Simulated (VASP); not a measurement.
# Nd in VASP: single point with PBE

Aim: the single point of Nd with PBE.

Program: VASP 6.6.1. These are calculated values, not measurements. Logs are shortened: lines on timing, memory, paths and dates and some standing lists are left out, and cuts for length are marked.

## 1. The cell of the first run

The cell holds a cluster in a box, 1 atom: a = 8.620 Å, b = 9.137 Å, c = 8.189 Å, α = 90.00°, β = 90.00°, γ = 90.00°.

## 2. Single point, PBE

Input file INCAR:

```
SYSTEM = Nd
  PREC = Accurate
  ENCUT = 520
  EDIFF = 1E-6
  ISMEAR = -1
  SIGMA = 0.1
  LREAL = .False.
  LASPH = .True.
  NELM = 200
  ALGO = Normal
  ISIF = 2
  LWAVE = .False.
  LCHARG = .False.
  GGA = PE
  NBANDS = 13
  GGA_COMPAT = .False.
  LMAXMIX = 6
```

Input file KPOINTS:

```
Automatic mesh
0
Gamma
  1 1 1
  0 0 0
```

Input file POSCAR:

```
Nd
1.0
    8.6200000000      0.0000000000      0.0000000000
    0.0000000000      9.1370000000      0.0000000000
    0.0000000000      0.0000000000      8.1890000000
Nd
1
Direct
    0.5100000000      0.5200000000      0.4900000000
```

Potentials or basis: VASP PAW PBE potentials, release 64 (Nd).

On the command line:

```bash
$ cat potpaw_PBE.64/Nd/POTCAR > POTCAR
$ mpirun -np 1 vasp_gam > vasp.out
```

OUTCAR:

```text
SYSTEM = Nd
   PREC = Accurate
   ENCUT = 520
   EDIFF = 1E-6
   ISMEAR = -1
   LREAL = .False.
   LASPH = .True.
   NELM = 200
   ISIF = 2
   GGA = PE

 ion  position               nearest neighbor table
   1  0.510  0.520  0.490-

  LATTYP: Found a simple orthorhombic cell.
 ALAT       =     8.1890000000
 B/A-ratio  =     1.0526315789
 C/A-ratio  =     1.1157650507

  Lattice vectors:

 A1 = (   0.0000000000,   0.0000000000,   8.1890000000)
 A2 = (   8.6200000000,   0.0000000000,   0.0000000000)
 A3 = (   0.0000000000,   9.1370000000,   0.0000000000)

Analysis of symmetry for initial positions (statically):
=====================================================================
 Subroutine PRICEL returns:
 Original cell was already a primitive cell.

 Routine SETGRP: Setting up the symmetry group for a
 simple orthorhombic supercell.

 Subroutine GETGRP returns: Found  8 space group operations
 (whereof  1 operations were pure point group operations)
 out of a pool of  8 trial point group operations.

The static configuration has the point symmetry C_1 .
 The point group associated with its full space group is D_2h.

Analysis of symmetry for dynamics (positions and initial velocities):
=====================================================================
 Subroutine PRICEL returns:
 Original cell was already a primitive cell.

 Routine SETGRP: Setting up the symmetry group for a
 simple orthorhombic supercell.

 Subroutine GETGRP returns: Found  8 space group operations
 (whereof  1 operations were pure point group operations)
 out of a pool of  8 trial point group operations.

The dynamic configuration has the point symmetry C_1 .
 The point group associated with its full space group is D_2h.

 Subroutine INISYM returns: Found  8 space group operations
 (whereof  1 operations are pure point group operations),
 and found     1 'primitive' translations

----------------------------------------------------------------------------------------

                                     Primitive cell

  volume of cell :     644.9733

  direct lattice vectors                    reciprocal lattice vectors
     8.620000000  0.000000000  0.000000000     0.116009281  0.000000000  0.000000000
     0.000000000  9.137000000  0.000000000     0.000000000  0.109445113  0.000000000
     0.000000000  0.000000000  8.189000000     0.000000000  0.000000000  0.122115032
[... 47 lines left out ...]
   NGXF,Y,Z  is equivalent  to a cutoff of  24.69, 25.47, 25.99 a.u.
 SYSTEM =  Nd
   PREC   = accura    normal or accurate (medium, high low for compatibility)
   ISTART =      0    job   : 0-new  1-cont  2-samecut
   ICHARG =      2    charge: 1-file 2-atom 10-const
   ISPIN  =      1    spin polarized calculation?
   LNONCOLLINEAR =      F non collinear calculations
   LSORBIT =      F    spin-orbit coupling
   LASPH  =      T    aspherical Exc in radial PAW
   ENCUT  =  520.0 eV  38.22 Ry    6.18 a.u.  16.03 16.99 15.23*2*pi/ulx,y,z
   NELM   =    200;   NELMIN=  2; NELMDL= -5     # of ELM steps
   EDIFF  = 0.1E-05   stopping-criterion for ELM
   LREAL  =      F    real-space projection
[... 7 lines left out ...]
   TEBEG  =    0.0;   TEEND  =   0.0 temperature during run
   PSTRESS=    0.0 pullay stress
   NELECT =      14.0000    total number of electrons
   NUPDOWN=      -1.0000    fix difference up-down
   EMIN   =  10.00;   EMAX   =-10.00  energy-range for DOS
   EFERMI =   0.00;   METHOD = LEGACY
   ISMEAR =    -1;   SIGMA  =   0.10  broadening in eV -4-tet -1-fermi 0-gaus
   EFERMI_NEDOS =   21; number of points for ismear=-14 and -15
   IALGO  =     38    algorithm
   IMIX   =      4    mixing-type and parameters
     AMIX     =   0.40;   BMIX     =  1.00
     AMIX_MAG =   1.60;   BMIX_MAG =  1.00
  volume/ion in A,a.u.               =     644.97      4352.49
  Fermi-wavevector in a.u.,A,eV,Ry     =   0.456671  0.862983  2.837475  0.208549
  Thomas-Fermi vector in A             =   1.440972
   LORBIT       =      0    0 simple, 1 ext, 2 COOP (PROOUT), +10 PAW based schemes
   GGA     = PE    functional components
   LHFCALC =     F    Hartree Fock is set to
   AEXX    =    0.0000 exact exchange contribution
   IVDW    =     0    specifies the selected vdW correction
   LEPSILON=     F    determine dielectric tensor
   LRPA    =     F    only Hartree local field effects (RPA)
 non-spin polarized calculation
  energy-cutoff  :      520.00
  volume of cell :      644.97
 maximum number of plane-waves:      8688
   NGX = 33   NGY = 33   NGZ = 31

 number of electron      14.0000000 magnetization

 Free energy of the ion-electron system (eV)
  ---------------------------------------------------
  ext. energy  EPLUGINS =         0.00000000
  ---------------------------------------------------
  free energy    TOTEN  =        -1.49842658 eV

  energy without entropy =       -0.62563188  energy(sigma->0) =       -1.06202923

 E-fermi :  -1.9725     XC(G=0):  -2.1884

 val. band max:       -3.1670276005   @ k =   0.0000   0.0000   0.0000
 cond. band min:      -1.8806896841   @ k =   0.0000   0.0000   0.0000
 fundamental gap:      1.2863379164
 Fermi energy:        -1.9725051747

 k-point     1 :       0.0000    0.0000    0.0000
  band No.  band energies     occupation
      1     -40.5101      2.00000
      2     -22.0767      2.00000
      3     -22.0759      2.00000
      4     -22.0422      2.00000
      5      -3.1670      1.99999
      6      -1.8807      0.57067
      7      -1.8791      0.56406
      8      -1.8784      0.56119
      9      -1.8776      0.55830
     10      -1.8754      0.54916
     11      -1.8736      0.54228
     12      -1.8698      0.52743
     13      -1.7033      0.12692

------------------------ aborting loop because EDIFF is reached ----------------------------------------

  FORCE on cell =-STRESS in cart. coord.  units (eV):
  Direction    XX          YY          ZZ          XY          YZ          ZX
  --------------------------------------------------------------------------------------
  -------------------------------------------------------------------------------------
  Total       -0.8680931     -0.4324910     -1.0238760      0.0000000      0.0000000      0.0000000
  in kB       -2.1564287     -1.0743503     -2.5434089      0.0000000      0.0000000      0.0000000
  external PRESSURE =      -1.9247293 kB  Pullay stress =       0.0000000 kB

 VOLUME and BASIS-vectors are now :
 -----------------------------------------------------------------------------
  energy-cutoff  :      520.00
  volume of cell :      644.97
      direct lattice vectors                 reciprocal lattice vectors
     8.620000000  0.000000000  0.000000000     0.116009281  0.000000000  0.000000000
     0.000000000  9.137000000  0.000000000     0.000000000  0.109445113  0.000000000
     0.000000000  0.000000000  8.189000000     0.000000000  0.000000000  0.122115032

 POSITION                                       TOTAL-FORCE (eV/Angst)
 -----------------------------------------------------------------------------------
      4.39620      4.75124      4.01261         0.000000      0.000000      0.000000
 -----------------------------------------------------------------------------------
    total drift:                                0.000005      0.000005     -0.000002

  FREE ENERGIE OF THE ION-ELECTRON SYSTEM (eV)
  ---------------------------------------------------
  free  energy   TOTEN  =        -1.4984265836 eV

  energy  without entropy=       -0.6256318796  energy(sigma->0) =       -1.06202923
```

Run time: 2.7 min. Hardware: 1 thread of AMD EPYC 7R13 (Zen 3), shared host; peak memory 0.56 GiB.

Results:

```yaml
Free_energy: -1.4984 eV
Gap_between_the_frontier_levels: zero (filled and empty bands touch)
```

Caveat: spin-orbit coupling is left out, which moves the levels of the heavy elements; semilocal functionals describe open f shells poorly, which spoils levels, moments and volumes. Spin polarisation is off, so any magnetic state and its effect on volume and gap are missing.

Refining the calculation:

There is a warning in the output of the VASP run above:

```
Your highest band is occupied at some k-points! Unless you are
performing a calculation for an insulator or semiconductor, without
unoccupied bands, you have included TOO FEW BANDS!! Please increase
the parameter NBANDS in file INCAR to ensure that the highest band
is unoccupied at all k-points. It is always recommended to include
a few unoccupied bands to accelerate the convergence of
molecular-dynamics runs (even for insulators or semiconductors),
since the presence of unoccupied bands improves wavefunction
prediction and helps to suppress 'band-crossings'.
```

With 13 bands the highest one wasn't always empty. A run without an empty band can't tell whether further states should be occupied, and if they should, its results are off.

So the calculation was run again with this line in the INCAR, and nothing else changed:

```
NBANDS = 19
```

The warning no longer appears.

|  | first run | second run |
| --- | --- | --- |
| energy per atom, σ → 0 (eV) | -1.0620 | -1.0638 |
| pressure (GPa) | -0.19 | -0.14 |

Here the changes are small in absolute terms, which could only be known by checking.

Both runs used VASP 6.6.1, the later one in a build with local bug fixes. The second took 116 s on one core of an Intel Xeon Platinum 8259CL, on a shared host.
